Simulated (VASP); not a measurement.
Runs of VASP 6.6.1 on LiMg. The structure is that of space group Pmma (No. 51), or close to it. The cells are those of the table. 

```tsv
cell	gap on the mesh (eV)	largest force (eV/Å)
a = 4.830, b = 3.415, c = 12.415 Å, 4 atoms	none	0.20
a = 4.830, b = 3.415, c = 8.415 Å, 4 atoms	none	0.15
a = 4.830, b = 3.415, c = 18.415 Å, 4 atoms	none	0.21
a = 4.830, b = 3.415, c = 10.415 Å, 4 atoms	none	(a)
a = 4.830, b = 3.415, c = 15.415 Å, 4 atoms	none	0.21
```

Alike in all rows: task single point; level LDA; potentials or basis VASP PAW LDA potentials, release 64 (Li_sv, Mg); no spin polarisation; k mesh 4 × 5 × 1; cutoff (eV) 520; smearing fermi-dirac 0.1 eV.

**Question.** Estimate the missing entries.

**Answer.** (a) 0.19.

Caveats: all runs use coarse meshes.

A gap of «none» marks levels without a gap at the run's occupations.

Timing: 5 timed runs behind this (LDA single point; inputs of 4 atoms) needed 8.6 to 39 s of wall time each (median 17 s), on one MPI rank of Intel Xeon 6975P-C. Launch command: `mpirun -np 1 vasp_std > vasp.out`. The hosts were shared, so the times are rough.

A closer look at the VASP input:

The output of one of the VASP runs behind these results (LiMg, LDA, 4×5×1 mesh) holds a warning:

```
The minimum charge density times volume of the cell along the axis
of the dipole correction is larger 1E-1, which could mean that your
workfunction is not accurate as there is no field free region in
your cell. Please consider either increasing the size of your cell
along the dipole correction (vacuum dimension) or perhaps
increasing the precision of your calculation.
```

The vacuum is too thin. The density hasn't died away where the dipole correction puts its step in the potential, so the correction isn't reliable.

The run was repeated with 8 Å more vacuum around the slab, and nothing else changed.

The warning no longer appears.

|  | first run | second run |
| --- | --- | --- |
| energy per atom, σ → 0 (eV) | -1.5950 | -1.6267 |
| largest force on an atom (eV/Å) | 0.149 | 0.206 |

With the change the energy per atom falls by 0.0317 eV and the largest force rises by 0.057 eV/Å. As far as this setting goes, the second run's values are the better ones. The other settings are as before, and weren't tested. The second run is a new one, and none of those above.

Both runs used VASP 6.6.1, the later one in a build with local bug fixes that don't change this comparison. The second took 14 s on one core of an Intel Xeon 6975P-C, on a shared host.
